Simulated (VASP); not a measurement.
# NbAgCl3 (Pm-3m) in VASP: notebook

Runs on NbAgCl3. Level: PBE. Tasks: single point, relaxation of cell and atoms.

Everything below comes from runs of VASP 6.6.1. Logs are shortened: lines on timing, memory, paths and dates and some standing lists are left out, and cuts for length are marked.

### Step 1. The cell of the first run

Symmetry: Pm-3m, No. 221, cubic system. Conventional cell: a = 4.751 Å, b = 4.751 Å, c = 4.751 Å, α = 90.00°, β = 90.00°, γ = 90.00°. Nb (site symmetry m-3m) has 12 Cl at 3.36 Å and 8 Ag at 4.11 Å within 4.4 Å. Ag (site symmetry m-3m) has 6 Cl at 2.38 Å within 3.1 Å. Cl (site symmetry 4/mmm) has 2 Ag at 2.38 Å within 3.1 Å.

### Step 2. Single point, PBE

File INCAR:

```
SYSTEM = NbAgCl3
ALGO = Normal
EDIFF = 1E-6
ENCUT = 520
GGA = PE
ISIF = 2
ISMEAR = 0
LASPH = .TRUE.
LCHARG = .FALSE.
LREAL = .FALSE.
LWAVE = .FALSE.
NBANDS = 30
NELM = 80
PREC = Accurate
SIGMA = 0.1
```

File KPOINTS:

```
k-points
0
G
  4 4 4
  0 0 0
```

File POSCAR:

```
NbAgCl3
1.0
    4.7506209097      0.0000000000      0.0000000000
    0.0000000000      4.7506209097      0.0000000000
    0.0000000000      0.0000000000      4.7506209097
Nb Ag Cl
1 1 3
Direct
    0.0000000000      0.0000000000      0.0000000000
    0.5000000000      0.5000000000      0.5000000000
    0.0000000000      0.5000000000      0.5000000000
    0.5000000000      0.0000000000      0.5000000000
    0.5000000000      0.5000000000      0.0000000000
```

Potentials or basis: VASP PAW PBE potentials, release 64 (Nb_sv, Ag, Cl).

Launch:

```console
> cat potpaw_PBE.64/Nb_sv/POTCAR potpaw_PBE.64/Ag/POTCAR potpaw_PBE.64/Cl/POTCAR > POTCAR
> mpirun -np 1 vasp_std > vasp.out
```

OUTCAR:

```text
SYSTEM = NbAgCl3
   EDIFF = 1E-6
   ENCUT = 520
   GGA = PE
   ISIF = 2
   ISMEAR = 0
   LASPH = .TRUE.
   LREAL = .FALSE.
   NELM = 80
   PREC = Accurate

 ion  position               nearest neighbor table
   1  0.000  0.000  0.000-
   2  0.500  0.500  0.500-   3 2.38   4 2.38   5 2.38   5 2.38   4 2.38   3 2.38
   3  0.000  0.500  0.500-   2 2.38   2 2.38
   4  0.500  0.000  0.500-   2 2.38   2 2.38
   5  0.500  0.500  0.000-   2 2.38   2 2.38

  LATTYP: Found a simple cubic cell.
 ALAT       =     4.7506209097

  Lattice vectors:

 A1 = (   4.7506209097,   0.0000000000,   0.0000000000)
 A2 = (   0.0000000000,   4.7506209097,   0.0000000000)
 A3 = (   0.0000000000,   0.0000000000,   4.7506209097)

Analysis of symmetry for initial positions (statically):
=====================================================================
 Subroutine PRICEL returns:
 Original cell was already a primitive cell.

 Routine SETGRP: Setting up the symmetry group for a
 simple cubic supercell.

 Subroutine GETGRP returns: Found 48 space group operations
 (whereof 48 operations were pure point group operations)
 out of a pool of 48 trial point group operations.

The static configuration has the point symmetry O_h .

Analysis of symmetry for dynamics (positions and initial velocities):
=====================================================================
 Subroutine PRICEL returns:
 Original cell was already a primitive cell.

 Routine SETGRP: Setting up the symmetry group for a
 simple cubic supercell.

 Subroutine GETGRP returns: Found 48 space group operations
 (whereof 48 operations were pure point group operations)
 out of a pool of 48 trial point group operations.

The dynamic configuration has the point symmetry O_h .

 Subroutine INISYM returns: Found 48 space group operations
 (whereof 48 operations are pure point group operations),
 and found     1 'primitive' translations

----------------------------------------------------------------------------------------

                                     Primitive cell

  volume of cell :     107.2139

  direct lattice vectors                    reciprocal lattice vectors
     4.750620910  0.000000000  0.000000000     0.210498800  0.000000000  0.000000000
     0.000000000  4.750620910  0.000000000     0.000000000  0.210498800  0.000000000
     0.000000000  0.000000000  4.750620910     0.000000000  0.000000000  0.210498800

  length of vectors
     4.750620910  4.750620910  4.750620910     0.210498800  0.210498800  0.210498800

  position of ions in fractional coordinates (direct lattice)
     0.000000000  0.000000000  0.000000000
     0.500000000  0.500000000  0.500000000
     0.000000000  0.500000000  0.500000000
     0.500000000  0.000000000  0.500000000
     0.500000000  0.500000000  0.000000000

  ion indices of the primitive-cell ions
   primitive index   ion index
                 1           1
                 2           2
                 3           3
                 4           4
                 5           5

----------------------------------------------------------------------------------------

 KPOINTS: k-points

Automatic generation of k-mesh.
 Grid dimensions read from file:
 generate k-points for:    4    4    4

 Generating k-lattice:

  Cartesian coordinates                     Fractional coordinates (reciprocal lattice)
     0.052624700  0.000000000  0.000000000     0.250000000  0.000000000  0.000000000
     0.000000000  0.052624700  0.000000000     0.000000000  0.250000000  0.000000000
     0.000000000  0.000000000  0.052624700     0.000000000  0.000000000  0.250000000

  Length of vectors
     0.052624700  0.052624700  0.052624700

  Shift w.r.t. Gamma in fractional coordinates (k-lattice)
     0.000000000  0.000000000  0.000000000

 Subroutine IBZKPT returns following result:
 ===========================================

 Found     10 irreducible k-points:

 Following reciprocal coordinates:
            Coordinates               Weight
  0.000000  0.000000  0.000000      1.000000
  0.250000  0.000000  0.000000      6.000000
  0.500000  0.000000  0.000000      3.000000
  0.250000  0.250000  0.000000     12.000000
  0.500000  0.250000  0.000000     12.000000
  0.500000  0.500000  0.000000      3.000000
  0.250000  0.250000  0.250000      8.000000
  0.500000  0.250000  0.250000     12.000000
  0.500000  0.500000  0.250000      6.000000
  0.500000  0.500000  0.500000      1.000000
   k-points           NKPTS =     10   k-points in BZ     NKDIM =     10   number of bands    NBANDS=     30
   number of dos      NEDOS =    301   number of ions     NIONS =      5
   total plane-waves  NPLWV =  46656
   dimension x,y,z NGX =    36 NGY =   36 NGZ =   36
   dimension x,y,z NGXF=    72 NGYF=   72 NGZF=   72
   ions per type =               1   1   3
   NGX,Y,Z   is equivalent  to a cutoff of  12.60, 12.60, 12.60 a.u.
   NGXF,Y,Z  is equivalent  to a cutoff of  25.20, 25.20, 25.20 a.u.
 SYSTEM =  NbAgCl3
   PREC   = accura    normal or accurate (medium, high low for compatibility)
   ISTART =      0    job   : 0-new  1-cont  2-samecut
   ICHARG =      2    charge: 1-file 2-atom 10-const
   ISPIN  =      1    spin polarized calculation?
   LNONCOLLINEAR =      F non collinear calculations
   LSORBIT =      F    spin-orbit coupling
   LASPH  =      T    aspherical Exc in radial PAW
   ENCUT  =  520.0 eV  38.22 Ry    6.18 a.u.   8.83  8.83  8.83*2*pi/ulx,y,z
   NELM   =     80;   NELMIN=  2; NELMDL= -5     # of ELM steps
   EDIFF  = 0.1E-05   stopping-criterion for ELM
   LREAL  =      F    real-space projection
   EDIFFG = 0.1E-04   stopping-criterion for IOM
   NSW    =      0    number of steps for IOM
   IBRION =     -1    ionic relax: 0-MD 1-quasi-New 2-CG
   NFREE  =      0    steps in history (QN), initial steepest desc. (CG)
   ISIF   =      2    stress and relaxation
   ISYM   =      2    0-nonsym 1-usesym 2-fastsym
   POTIM  = 0.5000    time-step for ionic-motion
   TEBEG  =    0.0;   TEEND  =   0.0 temperature during run
   PSTRESS=    0.0 pullay stress
   NELECT =      45.0000    total number of electrons
   NUPDOWN=      -1.0000    fix difference up-down
   EMIN   =  10.00;   EMAX   =-10.00  energy-range for DOS
   EFERMI =   0.00;   METHOD = LEGACY
   ISMEAR =     0;   SIGMA  =   0.10  broadening in eV -4-tet -1-fermi 0-gaus
   EFERMI_NEDOS =   21; number of points for ismear=-14 and -15
   IALGO  =     38    algorithm
   IMIX   =      4    mixing-type and parameters
     AMIX     =   0.40;   BMIX     =  1.00
     AMIX_MAG =   1.60;   BMIX_MAG =  1.00
  volume/ion in A,a.u.               =      21.44       144.70
  Fermi-wavevector in a.u.,A,eV,Ry     =   1.225731  2.316296 20.441629  1.502417
  Thomas-Fermi vector in A             =   2.360758
   LORBIT       =      0    0 simple, 1 ext, 2 COOP (PROOUT), +10 PAW based schemes
   GGA     = PE    functional components
   LHFCALC =     F    Hartree Fock is set to
   AEXX    =    0.0000 exact exchange contribution
   IVDW    =     0    specifies the selected vdW correction
   LEPSILON=     F    determine dielectric tensor
   LRPA    =     F    only Hartree local field effects (RPA)
 non-spin polarized calculation
 Gauss-broadening in eV      SIGMA  =   0.10
  energy-cutoff  :      520.00
  volume of cell :      107.21
 maximum number of plane-waves:      2945
 NGX is ok and might be reduce to    36
   NGX = 17   NGY = 17   NGZ = 17

 number of electron      44.9999995 magnetization

 Free energy of the ion-electron system (eV)
  ---------------------------------------------------
  ext. energy  EPLUGINS =         0.00000000
  ---------------------------------------------------
  free energy    TOTEN  =       -14.78884959 eV

  energy without entropy =      -14.74891229  energy(sigma->0) =      -14.76888094

 E-fermi :   6.1976     XC(G=0): -10.0068

 val. band max:        6.1845270273   @ k =   0.5000   0.5000   0.0000
 cond. band min:       6.2395930478   @ k =   0.5000   0.5000   0.2500
 fundamental gap:      0.0550660206
 Fermi energy:         6.1976460039

 k-point     1 :       0.0000    0.0000    0.0000
  band No.  band energies     occupation
      1     -49.9257      2.00000
      2     -25.9735      2.00000
      3     -25.9735      2.00000
      4     -25.9735      2.00000
      5     -11.0682      2.00000
      6     -10.0094      2.00000
[... 22 lines left out ...]
     29      13.2666      0.00000
     30      13.2666      0.00000

 k-point     2 :       0.2500    0.0000    0.0000
  band No.  band energies     occupation
      1     -49.9257      2.00000
      2     -25.9750      2.00000
      3     -25.9733      2.00000
      4     -25.9733      2.00000
      5     -10.9183      2.00000
      6     -10.0758      2.00000
[... 22 lines left out ...]
     29      11.3695      0.00000
     30      12.9235      0.00000

 k-point     3 :       0.5000    0.0000    0.0000
  band No.  band energies     occupation
      1     -49.9256      2.00000
      2     -25.9766      2.00000
      3     -25.9732      2.00000
      4     -25.9732      2.00000
      5     -10.7172      2.00000
      6     -10.1919      2.00000
[... 22 lines left out ...]
     29      12.0674      0.00000
     30      12.1046      0.00000

 k-point     4 :       0.2500    0.2500    0.0000
  band No.  band energies     occupation
      1     -49.9256      2.00000
      2     -25.9749      2.00000
      3     -25.9748      2.00000
      4     -25.9732      2.00000
      5     -10.7737      2.00000
      6     -10.0828      2.00000
[... 154 lines left out ...]
     29      11.0785      0.00000
     30      12.1933      0.00000

 k-point     9 :       0.5000    0.5000    0.2500
  band No.  band energies     occupation
      1     -49.9255      2.00000
      2     -25.9760      2.00000
      3     -25.9760      2.00000
      4     -25.9744      2.00000
      5     -10.2594      2.00000
      6     -10.1465      2.00000
[... 22 lines left out ...]
     29      11.8028      0.00000
     30      12.2372      0.00000

 k-point    10 :       0.5000    0.5000    0.5000
  band No.  band energies     occupation
      1     -49.9255      2.00000
      2     -25.9758      2.00000
      3     -25.9758      2.00000
      4     -25.9758      2.00000
      5     -10.1398      2.00000
      6     -10.1398      2.00000
[... 22 lines left out ...]
     29      11.9980      0.00000
     30      11.9980      0.00000

------------------------ aborting loop because EDIFF is reached ----------------------------------------

  FORCE on cell =-STRESS in cart. coord.  units (eV):
  Direction    XX          YY          ZZ          XY          YZ          ZX
  --------------------------------------------------------------------------------------
  -------------------------------------------------------------------------------------
  Total        5.7124161      5.7124161      5.7124161     -0.0000000     -0.0000000      0.0000000
  in kB       85.3648914     85.3648914     85.3648914     -0.0000000     -0.0000000      0.0000000
  external PRESSURE =      85.3648914 kB  Pullay stress =       0.0000000 kB

 VOLUME and BASIS-vectors are now :
 -----------------------------------------------------------------------------
  energy-cutoff  :      520.00
  volume of cell :      107.21
      direct lattice vectors                 reciprocal lattice vectors
     4.750620910  0.000000000  0.000000000     0.210498800  0.000000000  0.000000000
     0.000000000  4.750620910  0.000000000     0.000000000  0.210498800  0.000000000
     0.000000000  0.000000000  4.750620910     0.000000000  0.000000000  0.210498800

 POSITION                                       TOTAL-FORCE (eV/Angst)
 -----------------------------------------------------------------------------------
      0.00000      0.00000      0.00000         0.000000      0.000000      0.000000
      2.37531      2.37531      2.37531         0.000000      0.000000      0.000000
      0.00000      2.37531      2.37531         0.000000      0.000000      0.000000
      2.37531      0.00000      2.37531         0.000000      0.000000      0.000000
      2.37531      2.37531      0.00000         0.000000      0.000000      0.000000
 -----------------------------------------------------------------------------------
    total drift:                                0.000000      0.000000      0.000000

  FREE ENERGIE OF THE ION-ELECTRON SYSTEM (eV)
  ---------------------------------------------------
  free  energy   TOTEN  =       -14.7888495897 eV

  energy  without entropy=      -14.7489122866  energy(sigma->0) =      -14.76888094
```

Wall time 70 s (1 thread of Intel Xeon 8259CL, shared host); peak memory 0.22 GiB.

What came out:

```yaml
Free_energy: -14.7888 eV
Pressure: 8.5 GPa
Band_gap_on_the_k_mesh: zero (an odd number of electrons rules out a gap without spin polarisation)
```

Caveat: the cell stands under pressure; an odd number of electrons without spin polarisation forces a metal; a magnetic or distorted state may lie lower.

### Step 3. Single point, PBE

This run uses another cell than the first one, of 24.73 Å³/atom.

File INCAR:

```
SYSTEM = NbAgCl3
PREC     = Accurate       ! precision mode
ENCUT    = 520            ! plane-wave cutoff, eV
EDIFF    = 1E-6           ! SCF threshold, eV
ISMEAR   = 0              ! smearing method
SIGMA    = 0.1            ! smearing width, eV
LREAL    = .False.        ! projectors in reciprocal space
LASPH    = .True.         ! aspherical terms in the spheres
NELM     = 100            ! most SCF steps
ALGO     = Normal         ! electronic algorithm
ISIF     = 2              ! what is computed and relaxed
LWAVE    = .False.        ! write WAVECAR
LCHARG   = .False.        ! write CHGCAR
GGA      = PE             ! functional
NBANDS   = 30             ! bands
```

File KPOINTS:

```
Automatic mesh
0
Gamma
  4 4 4
  0 0 0
```

Edit POSCAR of step 2 so:

```diff
@@ -2,5 +2,5 @@
 1.0
-    4.7506209097      0.0000000000      0.0000000000
-    0.0000000000      4.7506209097      0.0000000000
-    0.0000000000      0.0000000000      4.7506209097
+    4.9821598779      0.0000000000      0.0000000000
+    0.0000000000      4.9821598779      0.0000000000
+    0.0000000000      0.0000000000      4.9821598779
 Nb Ag Cl
```

Potentials or basis: VASP PAW PBE potentials, release 64 (Nb_sv, Ag, Cl).

Launch:

```console
> cat potpaw_PBE.64/Nb_sv/POTCAR potpaw_PBE.64/Ag/POTCAR potpaw_PBE.64/Cl/POTCAR > POTCAR
> mpirun -np 1 vasp_std > vasp.out
```

Wall time 1.8 min (1 thread of Intel Xeon 8259CL, shared host); peak memory 0.26 GiB.

The run converged. Its results:

```yaml
Free_energy: -15.1722 eV
Pressure: -0.1 GPa
Band_gap_on_the_k_mesh: zero (an odd number of electrons rules out a gap without spin polarisation)
```

Levels at points of the mesh, in eV from the Fermi level:
```csv
k point,band 20,band 21,band 22,band 23,band 24,band 25
"(0.00, 0.00, 0.00)",-3.12,-3.12,-0.50,-0.50,-0.30,-0.13
"(0.50, 0.00, 0.00)",-2.65,-1.88,-0.13,-0.12,0.13,0.42
"(0.50, 0.50, 0.00)",-2.75,-0.04,-0.01,0.20,0.25,0.43
"(0.50, 0.50, 0.50)",-0.16,-0.16,-0.16,0.06,0.06,0.20
```

Caveat: an odd number of electrons without spin polarisation forces a metal; a magnetic or distorted state may lie lower.

### Step 4. Single point, PBE

This run uses another cell than the first one, of 24.94 Å³/atom.

File INCAR:

```
  PREC = Accurate
  ENCUT = 520
  EDIFF = 1E-7
  ISMEAR = 0
  SIGMA = 0.1
  LREAL = False
  LASPH = True
  NELM = 80
  ALGO = Normal
  ISIF = 2
  LWAVE = False
  LCHARG = False
  GGA = PE
  NBANDS = 30
```

File KPOINTS:

```
regular mesh
0
Gamma
  8 8 8
```

Edit POSCAR of step 3 so:

```diff
@@ -2,5 +2,5 @@
 1.0
-    4.9821598779      0.0000000000      0.0000000000
-    0.0000000000      4.9821598779      0.0000000000
-    0.0000000000      0.0000000000      4.9821598779
+    4.9962846813      0.0000000000      0.0000000000
+    0.0000000000      4.9962846813      0.0000000000
+    0.0000000000      0.0000000000      4.9962846813
 Nb Ag Cl
```

Launch:

```console
> cat potpaw_PBE.64/Nb_sv/POTCAR potpaw_PBE.64/Ag/POTCAR potpaw_PBE.64/Cl/POTCAR > POTCAR
> mpirun -np 1 vasp_std > vasp.out
```

Run time: 5 min. Hardware: 1 thread of Intel Xeon 8259CL, shared host; peak memory 0.32 GiB.

Results (log left out):

```
Free energy            : -15.0970 eV
Pressure               : -0.1 GPa
Band gap on the k mesh : zero (an odd number of electrons rules out a gap without spin polarisation)
```

Levels at points of the mesh, in eV from the Fermi level:
```csv
k point,band 19,band 20,band 21,band 22,band 23,band 24,band 25,band 26
"(0.00, 0.00, 0.00)",-3.01,-3.01,-3.01,-0.46,-0.46,-0.26,-0.12,-0.12
"(0.50, 0.00, 0.00)",-2.52,-2.52,-1.75,-0.12,-0.09,0.15,0.43,0.43
"(0.50, 0.50, 0.00)",-2.62,-2.62,-0.04,0.02,0.27,0.30,0.44,0.44
"(0.50, 0.50, 0.50)",-2.60,-0.15,-0.15,-0.15,0.08,0.08,0.31,0.31
```

Caveat: an odd number of electrons without spin polarisation forces a metal; a magnetic or distorted state may lie lower.

### Step 5. Relaxation of cell and atoms, PBE

File INCAR:

```
SYSTEM = NbAgCl3
  PREC = Accurate
  ENCUT = 600
  EDIFF = 1E-6
  ISMEAR = 0
  SIGMA = 0.1
  LREAL = .FALSE.
  LASPH = .TRUE.
  NELM = 80
  ALGO = Normal
  ISIF = 3
  LWAVE = .FALSE.
  LCHARG = .FALSE.
  GGA = PE
  IBRION = 2
  NSW = 90
  EDIFFG = -0.04
```

File KPOINTS:

```
regular mesh
0
G
  4 4 4
  0 0 0
```

Edit POSCAR of step 4 so:

```diff
@@ -2,5 +2,5 @@
 1.0
-    4.9962846813      0.0000000000      0.0000000000
-    0.0000000000      4.9962846813      0.0000000000
-    0.0000000000      0.0000000000      4.9962846813
+    4.7506209097      0.0000000000      0.0000000000
+    0.0000000000      4.7506209097      0.0000000000
+    0.0000000000      0.0000000000      4.7506209097
 Nb Ag Cl
```

Launch:

```console
> cat potpaw_PBE.64/Nb_sv/POTCAR potpaw_PBE.64/Ag/POTCAR potpaw_PBE.64/Cl/POTCAR > POTCAR
> mpirun -np 1 vasp_std > vasp.out
```

Run time: 3.8 min. Hardware: 1 thread of Intel Xeon 8259CL, shared host; peak memory 0.27 GiB.

Results (log left out):

- Free energy: -15.1673 eV
- Relaxed volume: 24.67 Å³/atom
- Relaxed cell: a = 4.978 Å, b = 4.978 Å, c = 4.978 Å, α = 90.00°, β = 90.00°, γ = 90.00°
- Space group after relaxing (to 0.1 Å): Pm-3m (No. 221)
- Energy gained by relaxing: 75.6 meV/atom
- Ionic steps: 3
- Pressure after relaxing: 0.0 GPa

The path:
```tsv
step	energy change (eV)	largest force (eV/Å)	pressure (GPa)	volume (Å³)
1	0.0000	0.0000	8.58	107.21
2	-0.3716	0.0000	-0.82	126.03
3	-0.3782	0.0000	0.03	123.37
```

Final structure:
```xyz
5
Lattice="4.9782 0.0000 0.0000 0.0000 4.9782 0.0000 0.0000 0.0000 4.9782" Properties=species:S:1:pos:R:3 pbc="T T T"
Nb    0.0000    0.0000    0.0000
Ag    2.4891    2.4891    2.4891
Cl    0.0000    2.4891    2.4891
Cl    2.4891    0.0000    2.4891
Cl    2.4891    2.4891    0.0000
```

Levels at points of the mesh, in eV from the Fermi level:
```csv
k point,band 20,band 21,band 22,band 23,band 24,band 25
"(0.00, 0.00, 0.00)",-3.12,-3.12,-0.50,-0.50,-0.30,-0.13
"(0.50, 0.00, 0.00)",-2.66,-1.88,-0.13,-0.12,0.13,0.43
"(0.50, 0.50, 0.00)",-2.75,-0.04,-0.01,0.20,0.25,0.44
"(0.50, 0.50, 0.50)",-0.16,-0.16,-0.16,0.06,0.06,0.21
```

Caveat: the volume moved by over 15 % at a fixed basis, so the end points are rough; the highest band isn't always empty, so the run may have too few bands.

(Part 1 of 2 ends here.)

The «fundamental gap» in VASP's log is the distance between the sampled levels on either side of the Fermi energy, which even a metal has on a finite mesh.

Checking the settings:

The output of one of the VASP runs behind these results (NbAgCl3, PBE, 4×4×4 mesh) holds a warning:

```
Your highest band is occupied at some k-points! Unless you are
performing a calculation for an insulator or semiconductor, without
unoccupied bands, you have included TOO FEW BANDS!! Please increase
the parameter NBANDS in file INCAR to ensure that the highest band
is unoccupied at all k-points. It is always recommended to include
a few unoccupied bands to accelerate the convergence of
molecular-dynamics runs (even for insulators or semiconductors),
since the presence of unoccupied bands improves wavefunction
prediction and helps to suppress 'band-crossings'.
```

With 27 bands the highest one wasn't always empty. A run without an empty band can't tell whether further states should be occupied, and if they should, its results are off.

The run was repeated with this line in the INCAR, and nothing else changed:

```
NBANDS = 38
```

The warning no longer appears.

|  | first run | second run |
| --- | --- | --- |
| energy per atom, σ → 0 (eV) | -3.0268 | -3.0268 |
| relaxed volume per atom (Å³) | 24.67 | 24.68 |
| relaxed length of the first cell vector (Å) | 4.978 | 4.978 |

Here the values hardly move, which could only be known by checking.

Both runs used VASP 6.6.1, the later one in a build with local bug fixes. The second took 95 s on one core of an Intel Xeon Platinum 8259CL, on a shared host.
